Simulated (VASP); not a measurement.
# GaAs (F-43m) in VASP: G0W0 quasiparticle levels with PBEsol

Aim: the G0W0 quasiparticle levels of GaAs with PBEsol.

Everything below comes from runs of VASP 6.6.1. Logs are shortened: lines on timing, memory, paths and dates and some standing lists are left out, and cuts for length are marked.

**The experiment to reproduce.**

From “Evidence of valence band perturbations in GaAsN/GaAs(001): A combined variable-angle spectroscopic ellipsometry and modulated photoreflectance investigation”, 2008, arxiv:0805.2212, for a bulk crystal of GaAs at 300 K: band gap 1.418 ± 0.005 eV (direct).

How close the calculation comes is told below.

## 1. The crystal as given

Symmetry: F-43m, No. 216, cubic system. Conventional cell: a = 5.654 Å, b = 5.654 Å, c = 5.654 Å, α = 90.00°, β = 90.00°, γ = 90.00°. Ga (site symmetry -43m) is surrounded by 4 As at 2.45 Å. As (site symmetry -43m) is surrounded by 4 Ga at 2.45 Å.

## 2. G0W0 quasiparticle levels, PBEsol

POSCAR reads:

```
GaAs
1.0
    0.0000000000      2.8268500000      2.8268500000
    2.8268500000      0.0000000000      2.8268500000
    2.8268500000      2.8268500000      0.0000000000
Ga As
1 1
Direct
    0.0000000000      0.0000000000      0.0000000000
    0.2500000000      0.2500000000      0.2500000000
```

INCAR.step1 reads:

```
SYSTEM = GaAs
PREC = Accurate ; ENCUT = 450
EDIFF = 1E-8 ; ISMEAR = 0
SIGMA = 0.01 ; LREAL = .FALSE.
LASPH = .TRUE. ; NELM = 60
ALGO = Normal ; LWAVE = .TRUE.
LCHARG = .FALSE. ; GGA = PS
KPAR = 8
```

INCAR.step2 reads:

```
SYSTEM = GaAs
PREC = Accurate ; ENCUT = 450
EDIFF = 1E-8 ; ISMEAR = 0
SIGMA = 0.01 ; LREAL = .FALSE.
LASPH = .TRUE. ; NELM = 1
ALGO = Exact ; LWAVE = .TRUE.
LCHARG = .FALSE. ; GGA = PS
NBANDS = 109 ; LOPTICS = .TRUE.
ISTART = 1 ; KPAR = 8
```

INCAR.step3 reads:

```
SYSTEM = GaAs
PREC = Accurate ; ENCUT = 450
EDIFF = 1E-8 ; ISMEAR = 0
SIGMA = 0.01 ; LREAL = .FALSE.
LASPH = .TRUE. ; ALGO = EVGW0
LWAVE = .FALSE. ; LCHARG = .FALSE.
GGA = PS ; NELMGW = 1
NBANDS = 109 ; ENCUTGW = 150
NOMEGA = 50 ; PRECFOCK = Fast
ISTART = 1 ; NBANDSGW = 17
KPAR = 8
```

KPOINTS reads:

```
Automatic mesh
0
G
  5 5 5
  0 0 0
```

Potentials or basis: VASP PAW PBE potentials, release 64 (Ga_d_GW, As_GW).

Run with:

```sh
$ cat potpaw_PBE.64/Ga_d_GW/POTCAR potpaw_PBE.64/As_GW/POTCAR > POTCAR
$ cp INCAR.step1 INCAR
$ mpirun -np 8 vasp_std > vasp.out
$ cp INCAR.step2 INCAR
$ mpirun -np 8 vasp_std > vasp.out
$ cp INCAR.step3 INCAR
$ mpirun -np 8 vasp_std > vasp.out
```

OUTCAR:

```text
SYSTEM = GaAs
   PREC = Accurate
   ENCUT = 450
   EDIFF = 1E-8
   ISMEAR = 0
   LREAL = .FALSE.
   LASPH = .TRUE.
   GGA = PS
   NELMGW = 1
   ENCUTGW = 150
   PRECFOCK = Fast
   ISTART = 1

 ion  position               nearest neighbor table
   1  0.000  0.000  0.000-   2 2.45   2 2.45   2 2.45   2 2.45
   2  0.250  0.250  0.250-   1 2.45   1 2.45   1 2.45   1 2.45

  LATTYP: Found a face centered cubic cell.
 ALAT       =     5.6537000000

  Lattice vectors:

 A1 = (   0.0000000000,   2.8268500000,   2.8268500000)
 A2 = (   2.8268500000,   0.0000000000,   2.8268500000)
 A3 = (   2.8268500000,   2.8268500000,   0.0000000000)

Analysis of symmetry for initial positions (statically):
=====================================================================
 Subroutine PRICEL returns:
 Original cell was already a primitive cell.

 Routine SETGRP: Setting up the symmetry group for a
 face centered cubic supercell.

 Subroutine GETGRP returns: Found 24 space group operations
 (whereof 24 operations were pure point group operations)
 out of a pool of 48 trial point group operations.

The static configuration has the point symmetry T_d .

Analysis of symmetry for dynamics (positions and initial velocities):
=====================================================================
 Subroutine PRICEL returns:
 Original cell was already a primitive cell.

 Routine SETGRP: Setting up the symmetry group for a
 face centered cubic supercell.

 Subroutine GETGRP returns: Found 24 space group operations
 (whereof 24 operations were pure point group operations)
 out of a pool of 48 trial point group operations.

The dynamic configuration has the point symmetry T_d .

 Subroutine INISYM returns: Found 24 space group operations
 (whereof 24 operations are pure point group operations),
 and found     1 'primitive' translations

----------------------------------------------------------------------------------------

                                     Primitive cell

  volume of cell :      45.1792

  direct lattice vectors                    reciprocal lattice vectors
     0.000000000  2.826850000  2.826850000    -0.176875321  0.176875321  0.176875321
     2.826850000  0.000000000  2.826850000     0.176875321 -0.176875321  0.176875321
     2.826850000  2.826850000  0.000000000     0.176875321  0.176875321 -0.176875321

  length of vectors
     3.997769609  3.997769609  3.997769609     0.306357042  0.306357042  0.306357042

  position of ions in fractional coordinates (direct lattice)
     0.000000000  0.000000000  0.000000000
     0.250000000  0.250000000  0.250000000

  ion indices of the primitive-cell ions
   primitive index   ion index
                 1           1
                 2           2

----------------------------------------------------------------------------------------

 KPOINTS: Automatic mesh

Automatic generation of k-mesh.
 Grid dimensions read from file:
 generate k-points for:    5    5    5

 Generating k-lattice:

  Cartesian coordinates                     Fractional coordinates (reciprocal lattice)
    -0.035375064  0.035375064  0.035375064     0.200000000  0.000000000  0.000000000
     0.035375064 -0.035375064  0.035375064     0.000000000  0.200000000  0.000000000
     0.035375064  0.035375064 -0.035375064     0.000000000  0.000000000  0.200000000

  Length of vectors
     0.061271408  0.061271408  0.061271408

  Shift w.r.t. Gamma in fractional coordinates (k-lattice)
     0.000000000  0.000000000  0.000000000

 Subroutine IBZKPT returns following result:
 ===========================================

 Found     10 irreducible k-points:

 Following reciprocal coordinates:
            Coordinates               Weight
  0.000000  0.000000  0.000000      1.000000
  0.200000  0.000000  0.000000      8.000000
  0.400000  0.000000  0.000000      8.000000
  0.200000  0.200000  0.000000      6.000000
  0.400000  0.200000  0.000000     24.000000
 -0.400000  0.200000  0.000000     24.000000
 -0.200000  0.200000  0.000000     12.000000
  0.400000  0.400000  0.000000      6.000000
 -0.400000  0.400000  0.000000     12.000000
 -0.400000  0.400000  0.200000     24.000000
   k-points           NKPTS =     10   k-points in BZ     NKDIM =    125   number of bands    NBANDS=    109
   number of dos      NEDOS =    301   number of ions     NIONS =      2
   total plane-waves  NPLWV =  21952
   dimension x,y,z NGX =    28 NGY =   28 NGZ =   28
   dimension x,y,z NGXF=    56 NGYF=   56 NGZF=   56
   ions per type =               1   1
   NGX,Y,Z   is equivalent  to a cutoff of  11.64, 11.64, 11.64 a.u.
   NGXF,Y,Z  is equivalent  to a cutoff of  23.29, 23.29, 23.29 a.u.
 SYSTEM =  GaAs
   PREC   = accura    normal or accurate (medium, high low for compatibility)
   ISTART =      1    job   : 0-new  1-cont  2-samecut
   ICHARG =      0    charge: 1-file 2-atom 10-const
   ISPIN  =      1    spin polarized calculation?
   LNONCOLLINEAR =      F non collinear calculations
   LSORBIT =      F    spin-orbit coupling
   LASPH  =      T    aspherical Exc in radial PAW
   ENCUT  =  450.0 eV  33.07 Ry    5.75 a.u.   6.91  6.91  6.91*2*pi/ulx,y,z
   NELM   =     60;   NELMIN=  2; NELMDL=  0     # of ELM steps
   EDIFF  = 0.1E-07   stopping-criterion for ELM
   LREAL  =      F    real-space projection
   EDIFFG = 0.1E-06   stopping-criterion for IOM
   NSW    =      0    number of steps for IOM
   IBRION =     -1    ionic relax: 0-MD 1-quasi-New 2-CG
   NFREE  =      0    steps in history (QN), initial steepest desc. (CG)
   ISIF   =      0    stress and relaxation
   ISYM   =      3    0-nonsym 1-usesym 2-fastsym
   POTIM  = 0.5000    time-step for ionic-motion
   TEBEG  =    0.0;   TEEND  =   0.0 temperature during run
   PSTRESS=    0.0 pullay stress
   NELECT =      18.0000    total number of electrons
   NUPDOWN=      -1.0000    fix difference up-down
   EMIN   =  10.00;   EMAX   =-10.00  energy-range for DOS
   EFERMI =   0.00;   METHOD = LEGACY
   ISMEAR =     0;   SIGMA  =   0.01  broadening in eV -4-tet -1-fermi 0-gaus
   EFERMI_NEDOS =   21; number of points for ismear=-14 and -15
   IALGO  =     38    algorithm
   IMIX   =      4    mixing-type and parameters
     AMIX     =   0.40;   BMIX     =  1.00
     AMIX_MAG =   1.60;   BMIX_MAG =  1.00
  volume/ion in A,a.u.               =      22.59       152.44
  Fermi-wavevector in a.u.,A,eV,Ry     =   1.204628  2.276417 19.743799  1.451128
  Thomas-Fermi vector in A             =   2.340347
   LORBIT       =      0    0 simple, 1 ext, 2 COOP (PROOUT), +10 PAW based schemes
   GGA     = PS    functional components
   LHFCALC =     T    Hartree Fock is set to
   PRECFOCK=fast      Normal, Fast or Accurate (Low or Medium for compatibility)
   ENCUT4O =  -1.0   cutoff for four orbital integrals eV
   NKREDX  =     1    reduce k-point grid by
   NKREDY  =     1    reduce k-point grid by
   NKREDZ  =     1    reduce k-point grid by
   AEXX    =    1.0000 exact exchange contribution
   HFSCREEN=    0.0000 screening length (either q_TF or 0.3 A-1)
   HFSCREENC=   0.0000 screening length for correlation (either q_TF or 0.3 A-1)
   ENCUTFOCK=  -1.0 apply spherical cutoff to Coloumb kernel
   IVDW    =     0    specifies the selected vdW correction
   LEPSILON=     F    determine dielectric tensor
   LRPA    =     F    only Hartree local field effects (RPA)
   LRPAFORCE           =     F    calculate RPA forces
   ENCUTGW             = 150.0    cutoff for response function in eV
   ENCUTGWSOFT         = 120.0    soft cutoff for Coulomb kernel in GW response function in eV
   ENCUTLF             =  -1.0    cutoff for local field effects
   NELMGW              =     1    number of iterations in solving QP/BSE equation
   NELMHF              =     1    number of iterations in the inner HF iteration
   NKREDLFX            =     1    NKREDLFY  =   1   NKREDLFZ  =   1
 non-spin polarized calculation
 Gauss-broadening in eV      SIGMA  =   0.01
  energy-cutoff  :      450.00
  volume of cell :       45.18
 maximum number of plane-waves:       990
  NGX = 16; NGY = 16; NGZ = 16
   NGX = 13   NGY = 13   NGZ = 13
 maximum number of plane-waves:       194

 QP shifts <psi_nk| G(iteration)W_0 |psi_nk>: iteration 1
 for sc-GW calculations column KS-energies equals QP-energies in previous step
 and V_xc(KS)=  KS-energies - (<T + V_ion + V_H > + <T+V_H+V_ion>^1  + <V_x>^1)

 k-point   1 :       0.0000    0.0000    0.0000
  band No.  KS-energies  QP-energies   sigma(KS)   V_xc(KS)     V^pw_x(r,r')   Z            occupation Imag(sigma)

      1     -11.0662     -13.2845     -24.9985     -21.6758     -35.0047       0.6676       2.0000       0.2529
      2     -11.0662     -13.2845     -24.9985     -21.6758     -35.0047       0.6676       2.0000       0.2529
      3     -11.0662     -13.2845     -24.9985     -21.6758     -35.0047       0.6676       2.0000       0.2529
      4     -10.9868     -13.2332     -25.1308     -21.7776     -35.1195       0.6699       2.0000       0.2247
      5     -10.9868     -13.2332     -25.1308     -21.7776     -35.1195       0.6699       2.0000       0.2247
      6      -9.0160      -9.2876     -11.6798     -11.2455     -18.0923       0.6253       2.0000       0.9354
[... 9 lines left out ...]
     16      13.8166      13.8858      -9.8445      -9.9372      -4.5033       0.7469       0.0000      -0.3034
     17      15.1411      15.1763      -7.9306      -7.9777      -2.2447       0.7470       0.0000      -0.4105

 k-point   2 :       0.2000    0.0000    0.0000
  band No.  KS-energies  QP-energies   sigma(KS)   V_xc(KS)     V^pw_x(r,r')   Z            occupation Imag(sigma)

      1     -11.0971     -13.2792     -24.7731     -21.5016     -34.7391       0.6670       2.0000       0.2654
      2     -11.0581     -13.2782     -25.0157     -21.6919     -35.0246       0.6680       2.0000       0.2521
      3     -11.0581     -13.2782     -25.0157     -21.6919     -35.0246       0.6680       2.0000       0.2521
      4     -10.9869     -13.2305     -25.1290     -21.7771     -35.1195       0.6694       2.0000       0.2249
      5     -10.9869     -13.2305     -25.1290     -21.7771     -35.1195       0.6694       2.0000       0.2249
      6      -8.5583      -8.8724     -11.9964     -11.5045     -18.2673       0.6386       2.0000       0.9038
[... 9 lines left out ...]
     16      12.6284      12.7267      -8.0588      -8.1904      -2.5676       0.7469       0.0000      -0.2921
     17      14.6612      14.7536      -8.2978      -8.4213      -2.6106       0.7479       0.0000      -0.4084

 k-point   3 :       0.4000    0.0000    0.0000
  band No.  KS-energies  QP-energies   sigma(KS)   V_xc(KS)     V^pw_x(r,r')   Z            occupation Imag(sigma)
[... 127 lines left out ...]
      1     -11.1703     -13.2945     -24.4793     -21.2821     -34.4045       0.6644       2.0000       0.2822
      2     -11.0272     -13.2619     -25.0802     -21.7438     -35.0924       0.6698       2.0000       0.2465
      3     -11.0211     -13.2587     -25.1042     -21.7708     -35.1261       0.6712       2.0000       0.2486
      4     -11.0043     -13.2370     -25.0772     -21.7342     -35.0625       0.6679       2.0000       0.2286
      5     -10.9782     -13.2251     -25.1415     -21.7942     -35.1418       0.6713       2.0000       0.2243
      6      -6.4895      -6.8162     -12.9719     -12.4930     -18.5491       0.6820       2.0000       0.7219
[... 9 lines left out ...]
     16      17.5257      17.8157     -10.1999     -10.5946      -3.6151       0.7348       0.0000      -0.7836
     17      19.2880      19.3939      -9.9958     -10.1397      -3.4083       0.7357       0.0000      -0.8533

 k-point  10 :      -0.4000    0.4000    0.2000
  band No.  KS-energies  QP-energies   sigma(KS)   V_xc(KS)     V^pw_x(r,r')   Z            occupation Imag(sigma)

      1     -11.1612     -13.2873     -24.4909     -21.2941     -34.4185       0.6651       2.0000       0.2823
      2     -11.0363     -13.2718     -25.0695     -21.7345     -35.0810       0.6703       2.0000       0.2466
      3     -11.0253     -13.2596     -25.0846     -21.7511     -35.1015       0.6703       2.0000       0.2487
      4     -10.9980     -13.2325     -25.0950     -21.7513     -35.0836       0.6683       2.0000       0.2269
      5     -10.9817     -13.2251     -25.1323     -21.7863     -35.1301       0.6705       2.0000       0.2249
      6      -6.7142      -7.0523     -12.8668     -12.3690     -18.5151       0.6792       2.0000       0.7399
[... 9 lines left out ...]
     16      17.5438      17.7792      -9.7850     -10.1044      -3.3206       0.7370       0.0000      -0.7409
     17      18.0142      18.1229      -8.9822      -9.1283      -2.7554       0.7437       0.0000      -0.6682
```

It took 62 s on 8 MPI ranks of Intel Xeon Platinum 8259CL at 2.50GHz (Skylake/Cascade Lake), shared host; peak memory 0.45 GiB.

Results:

```
Band gap on the k mesh, mean-field level : 0.44 eV, direct
Quasiparticle gap                        : 1.37 eV
Least direct quasiparticle gap           : 1.37 eV
```

Caveat: screening cutoff and mesh are small and nothing is extrapolated, so the quasiparticle values aren't converged.

## 3. How close it comes

Step 2. A measured gap of GaAs is 1.418 eV (direct; 300 K; “Evidence of valence band perturbations in GaAsN/GaAs(001): A combined variable-angle spectroscopic ellipsometry and modulated photoreflectance investigation”, 2008, arxiv:0805.2212); the calculated 1.37 eV misses it by -0.05 eV. 3 values of this kind are on record (1.412 to 1.51 eV); this one was drawn at random among those near their median, those with a stated uncertainty first. Spin-orbit coupling on As, Ga is left out. The value is that of G0W0 on PBEsol, without temperature or zero-point motion.

Refining the calculation:

The output of the VASP run above holds a warning:

```
Automatic setting of frequency mesh for GW failed. Frequency mesh
properly not suitable for determining QP energies. Consider
increasing number of kpoints.
```

The frequency grid, with NOMEGA = 50 and OMEGAMAX left to VASP, is too coarse for a Kohn–Sham gap of 0.44 eV. The warning speaks of k-points, but it appears when OMEGAMAX/NOMEGA is more than about half the Kohn–Sham gap, and a denser frequency grid ends it on the same k mesh.

The run was repeated with these lines in the INCAR, all else as before:

```
NOMEGA = 160
OMEGAMAX = 30
```

The warning no longer appears. A third run, with NOMEGA = 256, tests whether that is enough.

|  | first run | second run | third run |
| --- | --- | --- | --- |
| quasiparticle gap (eV) | 1.37 | 1.36 | 1.34 |

Here the coarse grid did little harm: the three gaps lie within 0.03 eV. That could only be known by checking. The k mesh, the bands and the response cutoff are unchanged, so this says nothing about their convergence.

All runs used VASP 6.6.1, the later ones in a build with local bug fixes that don't change this comparison. The second took 285 s on one core of an Intel Xeon 6975P-C, on a shared host.
